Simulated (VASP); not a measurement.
# MnB: structure and properties in VASP, part 6 of 6

Aim: relax MnB, then compute properties on the relaxed cell. Left out of this account: 1 further run (core levels: core levels are not valid at this level). The start is a cell from a database of measured crystal structures.

VASP 6.6.1; r2SCAN, spin-polarised from a ferromagnetic start; plane waves and PAW (Mn_pv, B).

Still holding for the runs below: The magnetic state follows from one typed start and may not be the lowest. The k-mesh is coarse for a metal.

So far, moment of the cell, from the last line of the log (μB): step 2 (full relaxation (r2SCAN)) 8.36; step 6 (total and projected DOS (r2SCAN)) 8.27; step 7 (optical spectrum (r2SCAN)) 8.36; step 8 (volume scan with r2SCAN) 8.11; step 9 (volume scan with r2SCAN (run 2)) 8.18.

## Step 12: Volume scan with r2SCAN (run 5)

File INCAR:

```
SYSTEM = MnB
PREC = Accurate
ENCUT = 420
EDIFF = 1E-06
NELM = 100
ISMEAR = 0
SIGMA = 0.05
LREAL = .FALSE.
ALGO = Normal
METAGGA = R2SCAN
LASPH = .TRUE.
NBANDS = 49
ISPIN = 2
MAGMOM = 2.275 2.275 2.275 2.275 -0.147 -0.147 -0.147 -0.147
LMAXMIX = 4
LORBIT = 11
LWAVE = .FALSE.
LCHARG = .FALSE.
KPAR = 4
ISIF = 2
```

File POSCAR:

```
MnB
1.0
    5.5218233170      0.0000000000      0.0000000000
    0.0000000000      2.9748661005      0.0000000000
    0.0000000000      0.0000000000      4.1286363824
Mn B
4 4
Direct
    0.1750588783      0.2500000000      0.1222816721
    0.3249411217      0.7500000000      0.6222816721
    0.6750588783      0.2500000000      0.3777183279
    0.8249411217      0.7500000000      0.8777183279
    0.0339679626      0.2500000000      0.6163644361
    0.4660320374      0.7500000000      0.1163644361
    0.5339679626      0.2500000000      0.8836355639
    0.9660320374      0.7500000000      0.3836355639
```

File KPOINTS:

```
Automatic mesh
0
Gamma
4 7 5
0 0 0
```

Potentials, in the order of the species: Mn_pv and B (PBE family, release 64).

Launch:

```
> mpirun -np 4 vasp_std
```

Output:

```text
[... set-up lines as in an earlier step ...]
 entering main loop
       N       E                     dE             d eps       ncg     rms          rms(c)
DAV:   1     0.707294183850E+03    0.70729E+03   -0.30384E+04  7080   0.149E+03
DAV:   2    -0.588588941631E+02   -0.76615E+03   -0.71799E+03  7073   0.474E+02
DAV:   3    -0.115422154969E+03   -0.56563E+02   -0.54663E+02  7722   0.142E+02
DAV:   4    -0.116676503352E+03   -0.12543E+01   -0.12465E+01  8042   0.211E+01
[...]
DAV:  15    -0.923189580779E+02   -0.38040E-05   -0.52114E-06  7160   0.124E-02    0.433E-03
DAV:  16    -0.923189648804E+02   -0.68025E-05   -0.62152E-07  4037   0.414E-03    0.153E-03
DAV:  17    -0.923189657453E+02   -0.86486E-06   -0.90539E-08  3654   0.183E-03
   1 F= -.92318966E+02 E0= -.92318421E+02  d E =-.108929E-02  mag=     8.4367
```

Wall time 3.3 min (4 MPI ranks of AMD EPYC 7R43, shared host); peak memory 0.9 GiB; 11 min of CPU time.

From OUTCAR (step 12):

```text
  Total       -1.9592068     -2.3075163     -2.2471161      0.0000000      0.0000000      0.0000000
  in kB      -46.2843630    -54.5128394    -53.0859420      0.0000000      0.0000000      0.0000000
  external PRESSURE =     -51.2943815 kB  Pullay stress =       0.0000000 kB

 POSITION                                       TOTAL-FORCE (eV/Angst)
 -----------------------------------------------------------------------------------
      0.96664      0.74372      0.50486        -0.004986     -0.000000     -0.011770
      1.79427      2.23115      2.56917         0.004986      0.000000     -0.011770
      3.72756      0.74372      1.55946        -0.004986     -0.000000      0.011770
      4.55518      2.23115      3.62378         0.004986     -0.000000      0.011770
      0.18757      0.74372      2.54474        -0.014065     -0.000000     -0.041379
      2.57335      2.23115      0.48043         0.014065     -0.000000     -0.041379
      2.94848      0.74372      3.64821        -0.014065     -0.000000      0.041379
      5.33426      2.23115      1.58389         0.014065     -0.000000      0.041379
 -----------------------------------------------------------------------------------
    total drift:                                0.000000     -0.000000     -0.000000

  FREE ENERGIE OF THE ION-ELECTRON SYSTEM (eV)
  ---------------------------------------------------
  free  energy   TOTEN  =       -92.3189657453 eV

  energy  without entropy=      -92.3178764569  energy(sigma->0) =      -92.31842110

 magnetization (x)
# of ion       s       p       d       tot
------------------------------------------
    1        0.004  -0.001   2.303   2.306
    2        0.004  -0.001   2.303   2.306
    3        0.004  -0.001   2.303   2.306
    4        0.004  -0.001   2.303   2.306
    5       -0.031  -0.122   0.000  -0.153
    6       -0.031  -0.122   0.000  -0.153
    7       -0.031  -0.122   0.000  -0.153
    8       -0.031  -0.122   0.000  -0.153
--------------------------------------------------
tot         -0.110  -0.490   9.212   8.613

[... 1 part as in an earlier step ...]

[... 2 further parts left out ...]
[key lines of the parts left out:]
E-fermi :   9.7503
```

The pressure falls from 0.03 to -5.13 GPa.

The run ends at a pressure of -5.13 GPa, with forces up to 0.044 eV/Å.

## Step 13: Volume scan with r2SCAN (run 6)

INCAR is that of step 12.

POSCAR, as its differences from that of step 12:

```diff
@@ -2,5 +2,5 @@
 1.0
-    5.5218233170      0.0000000000      0.0000000000
-    0.0000000000      2.9748661005      0.0000000000
-    0.0000000000      0.0000000000      4.1286363824
+    5.5576803173      0.0000000000      0.0000000000
+    0.0000000000      2.9941839542      0.0000000000
+    0.0000000000      0.0000000000      4.1554464607
 Mn B
```

KPOINTS is that of step 12.

Launch:

```
> mpirun -np 4 vasp_std
```

Output:

```text
[... set-up lines as in an earlier step ...]
 entering main loop
       N       E                     dE             d eps       ncg     rms          rms(c)
DAV:   1     0.700348801796E+03    0.70035E+03   -0.30664E+04  7144   0.149E+03
DAV:   2    -0.592680897012E+02   -0.75962E+03   -0.71247E+03  7066   0.470E+02
DAV:   3    -0.115242177179E+03   -0.55974E+02   -0.54039E+02  7668   0.141E+02
DAV:   4    -0.116521494956E+03   -0.12793E+01   -0.12698E+01  8055   0.212E+01
[...]
DAV:  16    -0.922639377804E+02   -0.63050E-05   -0.90439E-07  4349   0.475E-03    0.177E-03
DAV:  17    -0.922639393185E+02   -0.15381E-05   -0.11528E-07  3691   0.202E-03    0.883E-04
DAV:  18    -0.922639392769E+02    0.41651E-07   -0.23836E-08  3661   0.113E-03
   1 F= -.92263939E+02 E0= -.92263505E+02  d E =-.867670E-03  mag=     8.4672
```

Wall time 3.4 min (4 MPI ranks); peak memory 0.92 GiB.

Parts of OUTCAR (step 13):

```text
  Total       -3.9927373     -4.5345608     -4.4412045      0.0000000      0.0000000      0.0000000
  in kB      -92.5106191   -105.0645191   -102.9014800      0.0000000      0.0000000      0.0000000
  external PRESSURE =    -100.1588727 kB  Pullay stress =       0.0000000 kB

 POSITION                                       TOTAL-FORCE (eV/Angst)
 -----------------------------------------------------------------------------------
      0.97292      0.74855      0.50813        -0.007317      0.000000     -0.011575
      1.80592      2.24564      2.58586         0.007317      0.000000     -0.011575
      3.75176      0.74855      1.56959        -0.007317     -0.000000      0.011575
      4.58476      2.24564      3.64731         0.007317     -0.000000      0.011575
      0.18878      0.74855      2.56127        -0.027288     -0.000000     -0.079963
      2.59006      2.24564      0.48355         0.027288     -0.000000     -0.079963
      2.96762      0.74855      3.67190        -0.027288     -0.000000      0.079963
      5.36890      2.24564      1.59418         0.027288     -0.000000      0.079963
 -----------------------------------------------------------------------------------
    total drift:                               -0.000000     -0.000000     -0.000000

  FREE ENERGIE OF THE ION-ELECTRON SYSTEM (eV)
  ---------------------------------------------------
  free  energy   TOTEN  =       -92.2639392769 eV

  energy  without entropy=      -92.2630716068  energy(sigma->0) =      -92.26350544

 magnetization (x)
# of ion       s       p       d       tot
------------------------------------------
    1        0.004  -0.001   2.323   2.325
    2        0.004  -0.001   2.323   2.325
    3        0.004  -0.001   2.323   2.325
    4        0.004  -0.001   2.323   2.325
    5       -0.032  -0.126   0.000  -0.159
    6       -0.032  -0.126   0.000  -0.159
    7       -0.032  -0.126   0.000  -0.159
    8       -0.032  -0.126   0.000  -0.159
--------------------------------------------------
tot         -0.114  -0.511   9.292   8.666

[... 1 part as in an earlier step ...]

[... 2 further parts left out ...]
[key lines of the parts left out:]
E-fermi :   9.4993
```

The pressure falls from -5.13 to -10.02 GPa.

The run ends at a pressure of -10.02 GPa, with forces up to 0.084 eV/Å.

## Step 14: Volume scan with r2SCAN (run 7)

A prediction first. A parabola through the 6 pressures of evenly scaled cells so far, P = -0.09 -274.5 t +620 t² GPa with t = ln(V/V₁) and V₁ the volume at scale 1, gives -13.98 GPa at t = +0.0583.

INCAR is that of step 13.

POSCAR, as its differences from that of step 13:

```diff
@@ -2,5 +2,5 @@
 1.0
-    5.5576803173      0.0000000000      0.0000000000
-    0.0000000000      2.9941839542      0.0000000000
-    0.0000000000      0.0000000000      4.1554464607
+    5.5930805094      0.0000000000      0.0000000000
+    0.0000000000      3.0132557037      0.0000000000
+    0.0000000000      0.0000000000      4.1819149862
 Mn B
```

KPOINTS is that of step 13.

Launch:

```
> mpirun -np 4 vasp_std
```

Output:

```text
[... set-up lines as in an earlier step ...]
 entering main loop
       N       E                     dE             d eps       ncg     rms          rms(c)
DAV:   1     0.693959375423E+03    0.69396E+03   -0.30633E+04  7192   0.148E+03
DAV:   2    -0.596573906382E+02   -0.75362E+03   -0.70647E+03  7080   0.467E+02
DAV:   3    -0.115051931989E+03   -0.55395E+02   -0.53531E+02  7771   0.140E+02
DAV:   4    -0.116331424073E+03   -0.12795E+01   -0.12704E+01  7942   0.210E+01
[...]
DAV:  16    -0.921706151392E+02   -0.58622E-05   -0.10314E-06  4467   0.505E-03    0.197E-03
DAV:  17    -0.921706180646E+02   -0.29254E-05   -0.12290E-07  3725   0.202E-03    0.102E-03
DAV:  18    -0.921706179602E+02    0.10441E-06   -0.23575E-08  3711   0.108E-03
   1 F= -.92170618E+02 E0= -.92169707E+02  d E =-.182139E-02  mag=     8.5133
```

Wall time 3.4 min (4 MPI ranks); peak memory 0.91 GiB; 11 min of CPU time.

From OUTCAR (step 14):

```text
  Total       -5.9006316     -6.5832071     -6.4215307      0.0000000      0.0000000      0.0000000
  in kB     -134.1364550   -149.6531432   -145.9778255      0.0000000      0.0000000      0.0000000
  external PRESSURE =    -143.2558079 kB  Pullay stress =       0.0000000 kB

 POSITION                                       TOTAL-FORCE (eV/Angst)
 -----------------------------------------------------------------------------------
      0.97912      0.75331      0.51137        -0.018686     -0.000000     -0.008178
      1.81742      2.25994      2.60233         0.018686     -0.000000     -0.008178
      3.77566      0.75331      1.57959        -0.018686     -0.000000      0.008178
      4.61396      2.25994      3.67054         0.018686     -0.000000      0.008178
      0.18999      0.75331      2.57758        -0.044007     -0.000000     -0.111815
      2.60655      2.25994      0.48663         0.044007     -0.000000     -0.111815
      2.98653      0.75331      3.69529        -0.044007     -0.000000      0.111815
      5.40309      2.25994      1.60433         0.044007      0.000000      0.111815
 -----------------------------------------------------------------------------------
    total drift:                               -0.000000     -0.000000     -0.000000

  FREE ENERGIE OF THE ION-ELECTRON SYSTEM (eV)
  ---------------------------------------------------
  free  energy   TOTEN  =       -92.1706179602 eV

  energy  without entropy=      -92.1687965668  energy(sigma->0) =      -92.16970726

 magnetization (x)
# of ion       s       p       d       tot
------------------------------------------
    1        0.003  -0.002   2.347   2.348
    2        0.003  -0.002   2.347   2.348
    3        0.003  -0.002   2.347   2.348
    4        0.003  -0.002   2.347   2.348
    5       -0.033  -0.131   0.000  -0.164
    6       -0.033  -0.131   0.000  -0.164
    7       -0.033  -0.131   0.000  -0.164
    8       -0.033  -0.131   0.000  -0.164
--------------------------------------------------
tot         -0.119  -0.533   9.386   8.735

[... 1 part as in an earlier step ...]

[... 2 further parts left out ...]
[key lines of the parts left out:]
E-fermi :   9.2843
```

The pressure falls from -10.02 to -14.33 GPa. The parabola predicted -13.98 GPa, +0.35 GPa off.

## Step 15: The series together

Times are for 4 MPI ranks of AMD EPYC 7R43, shared host. The series side by side:

```
no.  volume scale  energy above the lowest point (meV/atom)  pressure (GPa)     time  memory (GiB)
  1          0.94                                     31.25           19.35  3.1 min          0.87
  2          0.96                                     13.89           12.06  3.2 min          0.87
  3          0.98                                      3.73           5.548  3.4 min          0.88
  4             1                                         0         0.02866  3.6 min          0.88
  5          1.02                                       1.6          -5.129  3.3 min           0.9
  6          1.04                                      8.46          -10.02  3.4 min          0.92
  7          1.06                                     20.18          -14.33  3.4 min          0.91
```

## Step 16: Fit for r2SCAN

This step: Birch-Murnaghan fit, r2SCAN; plane waves and PAW (VASP 6.6.1).

No new run; the numbers come from the runs before.

This step gave:

```
pressure derivative of the bulk modulus : 4.140
r.m.s. error of the fit                 : 8.27e-5 eV/atom
minimum inside the sampled range        : yes
bulk modulus                            : 270.5 GPa
equilibrium volume of the fit           : 8.340 Å³/atom
```

Energy above the fitted minimum against volume:

```
volume (Å³/atom)  energy above the fitted minimum (eV/atom)
           7.813                                     0.0315
           7.979                                     0.0141
           8.145                                    0.00397
           8.311                                     2.4e-4
           8.477                                    0.00183
           8.644                                    0.00870
           8.810                                     0.0204
```

The fitted volume lies +0.34 % from the relaxed one. At a finite cutoff and mesh the minimum of the energy and the zero of the stress don't quite coincide, and the relaxation stops at a threshold. The atoms bear forces along the scan, since they were held; freeing them would lower the modulus.

## Step 17: Outcome

```json
{"relaxed volume": "8.311 Å³/atom", "relaxed conventional cell a, b, c": "5.485, 2.955, 4.101 Å", "space group after relaxing, within 0.02 Å": "Pnma (No. 62)", "moment of the cell (5×10×7 mesh)": "8.27 μB", "largest site moment (5×10×7 mesh)": "2.25 μB on Mn1", "band gap": "none, a metal", "DOS at the Fermi level": "1.45 states/eV/cell", "bulk modulus from the fit": "270 GPa", "volume from the fit": "8.34 Å³/atom"}
```

In words: With r2SCAN, MnB relaxes to 8.311 Å³/atom in space group Pnma, comes out as a metal, keeps moments of up to 2.25 μB (5×10×7 mesh) and has a bulk modulus of 270 GPa at fixed shape and positions, an upper bound. Against the listed cell the volume lies -3.2 % (a -1.4 %, b -0.7 %, c -1.1 %). Band structure (r2SCAN), spin up: Of the bands kept, 2 cross the Fermi level on this path. Band structure (r2SCAN), spin down: Of the bands kept, 2 cross the Fermi level on this path. The k-sampling is coarse for a metal, so the Fermi level, moments, pressures and the shape of the cell carry errors. Only the typed magnetic starts were tried, so the magnetic ground state may differ and with it the other results. No search among competing phases was made, and a listed structure need not be the one stable at ambient conditions. All values are for a static lattice at zero temperature.

## Rerun: too low a cutoff for the pressure

This study has ENCUT = 420 eV for its scan of the volume. The stress converges more slowly with the cutoff than energy differences do. VASP takes it at a fixed set of plane waves, and what an incomplete set leaves out, the Pulay stress, makes the pressure too low and a relaxed cell too small. VASP doesn't warn of that. The scan shows it: its pressures should equal -dE/dV of its own energies, but lie 1.0 GPa below on average.

The scan's 7 single points are repeated at higher cutoffs. Changes from the first run's INCAR to the rerun's:

```diff
-ENCUT = 420
+ENCUT = 710
```

Started by `mpirun -np 4 vasp_std`, the last run ends with:

```text
DAV:  16    -0.921876995095E+02   -0.55769E-05   -0.10321E-06  4456   0.532E-03    0.198E-03
DAV:  17    -0.921877025794E+02   -0.30699E-05   -0.12733E-07  3723   0.216E-03    0.103E-03
DAV:  18    -0.921877024663E+02    0.11308E-06   -0.24512E-08  3664   0.118E-03
   1 F= -.92187702E+02 E0= -.92186779E+02  d E =-.184614E-02  mag=     8.5130
```

The runs side by side (E is the free energy, in a Birch-Murnaghan fit):

| run | ENCUT (eV) | pressure less -dE/dV (GPa) | volume at zero pressure (Å³/atom) | volume at the energy's minimum (Å³/atom) | wall time |
| --- | --- | --- | --- | --- | --- |
| first runs | 420 | -0.99 | 8.311 | 8.339 | 24 min on 4 ranks, 7 runs |
| the same again | 420 | -0.99 | 8.311 | 8.339 | 11 min on 4 ranks, 7 runs |
| test | 550 | -0.16 | 8.334 | 8.338 | 14 min on 4 ranks, 7 runs |
| rerun | 710 | -0.22 | 8.334 | 8.340 | 24 min on 4 ranks, 7 runs |

The last two rows agree within 0.003 Å³/atom and 0.06 GPa, so the tabulated values have converged to about that. The first runs were on 4 MPI ranks of AMD EPYC 7R43 (Zen 3), shared host. The later ones used another build of VASP 6.6.1, on AMD EPYC (Zen 3, Zen 4 and Zen 5) in virtual machines on shared hosts, so their times compare only roughly.

At the higher cutoff the two pressures agree within 0.22 GPa on average. The volume at zero pressure goes from 8.311 to 8.334 Å³/atom, while the volume at the energy's minimum goes from 8.339 to 8.340 Å³/atom. So pressures above at the first cutoff are too low by about 0.8 GPa, and a cell relaxed on them is too small by about 0.3 % in volume. The properties computed on that cell weren't redone in this section.

[Lines on the potential files, build, host, timing and source positions are cut from VASP's logs without a mark.]

[Logs are printed without paths, hosts, clocks, repeated set-up lines and the standing remarks that a program may print on its own settings, such as how far it seeks lower states.]

[Hosts, paths, dates, database ids (printed as entryN), source tags and the programs' standing remarks are cut or masked in the printed files.]
